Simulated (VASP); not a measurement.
# A slab model of Nb(110), part 3 of 3

Aim: model Nb(110) by a slab and find how far its highest filled level lies below the vacuum.

VASP 6.6.1; LDA; plane waves and PAW (Nb_pv).

So far. Step 2 (Potential and states of the slab): The vacuum level lies 4.80 eV above the Fermi level at the upper face; both faces agree, as the slab has next to no dipole. Step 3 (The slab in a field, field -0.05): Energy at zero smearing: -75.57636 eV.

## 4. The slab in a field, field 0.05 (continued)

The planar average of the electrostatic potential oscillates, so the rows of the table below give means over windows of 2.29 Å about each position, cut where the curve ends. Its maxima inside the range that stand out by 2 % of the span (Å: eV): 0.5: 5.12, 10.2: -0.862, 12.5: -0.954, 14.9: -0.933, 17.1: -0.933, 19.5: -0.954, 21.8: -0.862. Its minima: 9.0: -8.46, 11.3: -8.35, 13.7: -8.28, 16.0: -8.30, 18.3: -8.28, 20.7: -8.35, 23.0: -8.46.

Zero at the Fermi level. Planar average of the electrostatic potential against height; means over each step:

height (Å), planar average of the electrostatic potential (eV) and a bar from the least value:
```
     1.15       5.06 ##############################
     3.44       4.97 ##############################
     5.72       4.76 #############################
     8.02      -1.84 #########
    10.30      -4.82 
    12.59      -4.81 
    14.88      -4.80 
    17.18      -4.80 
    19.46      -4.81 
    21.75      -4.82 
    24.04      -1.52 ##########
    26.34       4.65 #############################
    28.62       4.63 #############################
    30.91       4.53 ############################
```

Force by atom:

| atom | x (eV/Å) | y (eV/Å) | z (eV/Å) | size |
| --- | --- | --- | --- | --- |
| Nb1 | 0.000 | 0.000 | 0.681 | 0.681 |
| Nb2 | 0.000 | 0.000 | -0.404 | 0.404 |
| Nb3 | 0.000 | 0.000 | 0.027 | 0.027 |
| Nb4 | 0.000 | 0.000 | 0.000 | 0.000 |
| Nb5 | 0.000 | 0.000 | -0.027 | 0.027 |
| Nb6 | 0.000 | 0.000 | 0.401 | 0.401 |
| Nb7 | 0.000 | 0.000 | -0.679 | 0.679 |

Energy at zero smearing: -75.57636 eV.

## 5. The slab in a field, field 0.1

File INCAR:

```
SYSTEM = Nb
PREC = Normal
ENCUT = 300
EDIFF = 1E-06
NELM = 120
ISMEAR = -1
SIGMA = 0.1
LREAL = .FALSE.
ALGO = Fast
GGA = CA
NBANDS = 47
LASPH = .TRUE.
LORBIT = 11
LWAVE = .FALSE.
LCHARG = .FALSE.
KPAR = 2
IDIPOL = 3
LDIPOL = .TRUE.
DIPOL = 0.5 0.5 0.5
EFIELD = 0.1
LVHAR = .TRUE.
```

File POSCAR:

```
Nb
1.0
    2.3334523779     -1.6500000000      0.0000000000
    2.3334523779      1.6500000000      0.0000000000
    0.0000000000      0.0000000000     32.0007142675
Nb
7
Direct
    0.0000000000      0.0000000000      0.2812437224
    0.5000000000      0.5000000000      0.3541624816
    0.0000000000      0.0000000000      0.4270812408
    0.5000000000      0.5000000000      0.5000000000
    0.0000000000      0.0000000000      0.5729187592
    0.5000000000      0.5000000000      0.6458375184
    0.0000000000      0.0000000000      0.7187562776
```

File KPOINTS:

```
Automatic mesh
0
Gamma
18 18 1
0 0 0
```

PAW data sets: Nb_pv (LDA family, release 64).

On the command line:

```bash
> mpirun -np 2 vasp_std
```

What it wrote:

```text
[... set-up lines as in an earlier step ...]
 entering main loop
       N       E                     dE             d eps       ncg     rms          rms(c)
DAV:   1     0.638737892598E+03    0.63874E+03   -0.33072E+04 10754   0.107E+03
DAV:   2    -0.350336239703E+02   -0.67377E+03   -0.65662E+03  8932   0.490E+02
DAV:   3    -0.802659003553E+02   -0.45232E+02   -0.42123E+02 12440   0.936E+01
DAV:   4    -0.829585260378E+02   -0.26926E+01   -0.25529E+01 11756   0.204E+01
[...]
RMM:  85    -0.773524243662E+02    0.82570E-01   -0.27503E-02 13791   0.281E-01    0.557E+00
RMM:  86    -0.766441152659E+02    0.70831E+00   -0.15633E-01 17011   0.129E+00    0.453E+00
RMM:  87    -0.765730961434E+02    0.71019E-01   -0.75335E-02 15795   0.556E-01    0.449E+00
 hard stop encountered!  aborting job ...
 -----------------------------------------------------------------------------
|                                                                             |
|           W    W    AA    RRRRR   N    N  II  N    N   GGGG   !!!           |
|           W    W   A  A   R    R  NN   N  II  NN   N  G    G  !!!           |
|           W    W  A    A  R    R  N N  N  II  N N  N  G       !!!           |
|           W WW W  AAAAAA  RRRRR   N  N N  II  N  N N  G  GGG   !            |
|           WW  WW  A    A  R   R   N   NN  II  N   NN  G    G                |
|           W    W  A    A  R    R  N    N  II  N    N   GGGG   !!!           |
|                                                                             |
|     The electronic self-consistency was not achieved in the given           |
|     number of steps (NELM). The forces and other quantities evaluated       |
|     might not be reliable so examine the results carefully. If you find     |
|     spurious results, we suggest increasing NELM, if you were close to      |
|     convergence or switching to a different ALGO or adjusting the           |
|     density mixing parameters otherwise.                                    |
|                                                                             |
 -----------------------------------------------------------------------------

 soft stop encountered!  aborting job ...
   1 F= -.76573096E+02 E0= -.76437881E+02  d E =-.270430E+00
 deleting file STOPCAR
```

Elapsed: 17 min, on 2 MPI ranks of AMD EPYC 7R43, shared host; peak memory 0.67 GiB.

The run was stopped at its time limit, so it gives no result of its own.

## 6. Derived quantities

This step: slab, LDA; plane waves and PAW (VASP 6.6.1).

No new run; the numbers come from the runs before.

This step gave:

* polarisability per area of the slab or monolayer: 1.452 Å

VASP counts both for electrons: a positive EFIELD is a field along -c, and a positive dipole, in electrons times A, points along -c. Field, by row:

| EFIELD (eV/Å) | dipole along z (e Å) | energy change (eV) |
| --- | --- | --- |
| -0.05 | -0.03883 | -9.91e-4 |
| 0 | 0 | 0 |
| 0.05 | 0.0388 | -9.90e-4 |

The polarisability is the slope of the dipole against the field, as a volume for each unit of area.

## 7. Slab, other settings

This step: LDA; plane waves and PAW (Nb_pv) (VASP 6.6.1).

The run is repeated with some settings moved, to see what they change.

INCAR: that of step 5 with these lines changed.

```diff
@@ -1,3 +1,3 @@
 SYSTEM = Nb
-PREC = Normal
+PREC = High
 ENCUT = 300
@@ -19,3 +19,3 @@
 DIPOL = 0.5 0.5 0.5
-EFIELD = 0.1
 LVHAR = .TRUE.
+LVACPOTAV = .TRUE.
```

POSCAR is that of step 5.

KPOINTS is that of step 5.

On the command line:

```bash
> mpirun -np 2 vasp_std
```

What it wrote:

```text
[... set-up lines as in an earlier step ...]
 entering main loop
       N       E                     dE             d eps       ncg     rms          rms(c)
DAV:   1     0.639807560896E+03    0.63981E+03   -0.33057E+04 10706   0.107E+03
DAV:   2    -0.345082124349E+02   -0.67432E+03   -0.65742E+03  8954   0.490E+02
DAV:   3    -0.794695141198E+02   -0.44961E+02   -0.41640E+02 12449   0.931E+01
DAV:   4    -0.821244401912E+02   -0.26549E+01   -0.25093E+01 11676   0.201E+01
[...]
RMM:  30    -0.757377335158E+02   -0.13949E-04   -0.11969E-04  8944   0.116E-02    0.499E-03
RMM:  31    -0.757377453190E+02   -0.11803E-04   -0.72614E-05  7684   0.793E-03    0.401E-03
RMM:  32    -0.757377520814E+02   -0.67624E-05   -0.54329E-05  7177   0.657E-03    0.268E-03
 hard stop encountered!  aborting job ...
 [... a notice as in an earlier step ...]

 [... a notice as in an earlier step ...]

 soft stop encountered!  aborting job ...
   1 F= -.75737752E+02 E0= -.75575463E+02  d E =-.324577E+00
 deleting file STOPCAR
```

It took 10 min on 2 MPI ranks; peak memory 0.69 GiB.

The run was stopped at its time limit, so it gives no result of its own.

## 8. What came out

```
work function of the slab                        : 4.80 eV
polarisability per area of the slab or monolayer : 1.45 Å
```

In words: The work function is 4.80 eV at both faces. No atom was relaxed. The cell in the plane was kept as given and was not relaxed here.

## Mending the failed run

The run in a field in step 5 didn't reach self-consistency before its time ran out. Late in its longest cycle it stood at:

```text
RMM:  85    -0.773524243662E+02    0.82570E-01   -0.27503E-02 13791   0.281E-01    0.557E+00
RMM:  86    -0.766441152659E+02    0.70831E+00   -0.15633E-01 17011   0.129E+00    0.453E+00
RMM:  87    -0.765730961434E+02    0.71019E-01   -0.75335E-02 15795   0.556E-01    0.449E+00
```

The first run and the new tries:

| run | outcome | wall time |
| --- | --- | --- |
| first run | out of time | 17 min |
| the same settings | not converged after 120 cycles | 5.4 min |
| Davidson's method in place of the faster RMM-DIIS and more electronic steps | not converged after 400 cycles | 17 min |
| Davidson's method in place of the faster RMM-DIIS, gentler mixing of the density and more electronic steps | converged after 41 cycles | 2.6 min |

The first run was on 2 MPI ranks of AMD EPYC 7R43 (Zen 3), shared host. The new runs used another build of VASP 6.6.1, on 8 MPI ranks of AMD EPYC (Zen 3) in a virtual machine, shared host. The input that worked differs from the first in these lines:

```diff
-NELM = 120
+NELM = 400
-ALGO = Fast
+ALGO = Normal
-KPAR = 2
+KPAR = 8
+AMIN = 0.01
+AMIX = 0.1
+BMIX = 1
```

KPAR shares the k points among the ranks. Started by `mpirun -np 8 vasp_std`, it ends with:

```text
DAV:  39    -0.757415592344E+02   -0.77333E-05   -0.18080E-06  6392   0.663E-03    0.271E-03
DAV:  40    -0.757415618570E+02   -0.26225E-05   -0.51216E-07  5977   0.302E-03    0.379E-03
DAV:  41    -0.757415621212E+02   -0.26419E-06   -0.94583E-08  5376   0.231E-03
   1 F= -.75741562E+02 E0= -.75579272E+02  d E =-.324580E+00
```

Among its results: energy -75.5793 eV; no gap.

[Lines on the potential files, build, host, timing and source positions are cut from VASP's logs without a mark.]

[Logs are printed without paths, hosts, clocks, repeated set-up lines and the standing remarks that a program may print on its own settings, such as how far it seeks lower states.]

[Hosts, paths, dates, database ids (printed as entryN), source tags and the programs' standing remarks are cut or masked in the printed files.]

[In band tables of VASP the shares of atoms and orbitals are scaled to a sum of 1 inside the atoms' spheres.]

[Runs that stopped without an error message from VASP are left out.]
